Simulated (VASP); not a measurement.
Here is a VASP 6.6.1 calculation.

Contents of POSCAR:

```
SnO
1.0
    3.1034067823      0.0000000000      0.0000000000
    0.0000000000      3.1034067823      0.0000000000
    0.0000000000      0.0000000000      3.1034067823
Sn O
1 1
Direct
    0.0000000000      0.0000000000      0.0000000000
    0.5000000000      0.5000000000      0.5000000000
```

INCAR.step1

```
PREC = Accurate
ENCUT = 500
EDIFF = 1E-8
ISMEAR = 0
SIGMA = 0.01
LREAL = False
LASPH = True
NELM = 60
ALGO = Normal
LWAVE = True
LCHARG = False
```

File INCAR.step2:

```
PREC = Accurate
ENCUT = 500
EDIFF = 1E-8
ISMEAR = 0
SIGMA = 0.01
LREAL = False
LASPH = True
NELM = 1
ALGO = Exact
LWAVE = True
LCHARG = False
NBANDS = 70
LOPTICS = True
ISTART = 1
```

Contents of INCAR.step3:

```
PREC = Accurate
ENCUT = 500
EDIFF = 1E-8
ISMEAR = 0
SIGMA = 0.01
LREAL = False
LASPH = True
ALGO = EVGW0
LWAVE = False
LCHARG = False
NELMGW = 1
NBANDS = 70
ENCUTGW = 80.0
NOMEGA = 48
PRECFOCK = Fast
ISTART = 1
NBANDSGW = 18
```

KPOINTS

```
regular mesh
0
Gamma
  4 4 4
```

Potentials or basis: VASP PAW LDA potentials, release 64 (Sn_d_GW, O_GW).

Launch:

```console
$ cat potpaw_LDA.64/Sn_d_GW/POTCAR potpaw_LDA.64/O_GW/POTCAR > POTCAR
$ cp INCAR.step1 INCAR
$ mpirun -np 1 vasp_std > vasp.out
$ cp INCAR.step2 INCAR
$ mpirun -np 1 vasp_std > vasp.out
$ cp INCAR.step3 INCAR
$ mpirun -np 1 vasp_std > vasp.out
```

Problem. Predict the quasiparticle gap.

Solution. 0.37 eV.

Problem. Predict the least direct quasiparticle gap.

Solution. 1.50 eV.

Problem. Predict the band gap on the k mesh, mean-field level.

Solution. 0.42 eV, indirect (least direct gap 1.23 eV).

Caveat: the k points lie up to 0.51 Å⁻¹ apart; screening cutoff and mesh are small and nothing is extrapolated, so the quasiparticle values aren't converged; spin-orbit coupling is left out, which moves the levels of the heavy elements. A k mesh can miss the band edges.

Cost: the VASP run behind this (2 atoms in its input) took 88 s of wall time on one MPI rank of Intel Xeon 6975P-C. The host was shared with other jobs, which can slow a run.

Follow-up:

There is a warning in the output of the VASP run above:

```
Automatic setting of frequency mesh for GW failed. Frequency mesh
properly not suitable for determining QP energies. Consider
increasing number of kpoints.
```

The frequency grid, with NOMEGA = 48 and OMEGAMAX left to VASP, is too coarse for a Kohn–Sham gap of 0.42 eV. The warning speaks of k-points, but it appears when OMEGAMAX/NOMEGA is more than about half the Kohn–Sham gap, and a denser frequency grid ends it on the same k mesh.

The run was repeated with these lines in the INCAR, and nothing else changed:

```
NOMEGA = 160
OMEGAMAX = 30
```

The warning no longer appears. A third run, with NOMEGA = 256, tests whether that is enough.

|  | first run | second run | third run |
| --- | --- | --- | --- |
| quasiparticle gap (eV) | 0.37 | 0.38 | 0.37 |
| least direct quasiparticle gap (eV) | 1.50 | 1.44 | 1.43 |

Here the coarse grid did little harm: the three values of the gap lie within 0.01 eV, and those of the direct gap within 0.07 eV. That could only be known by checking. The k mesh, the bands and the response cutoff are unchanged, so this says nothing about their convergence.

All runs used VASP 6.6.1, the later ones in a build with local bug fixes that don't change this comparison. The second took 105 s on one core of an Intel Xeon Platinum 8375C, on a shared host.
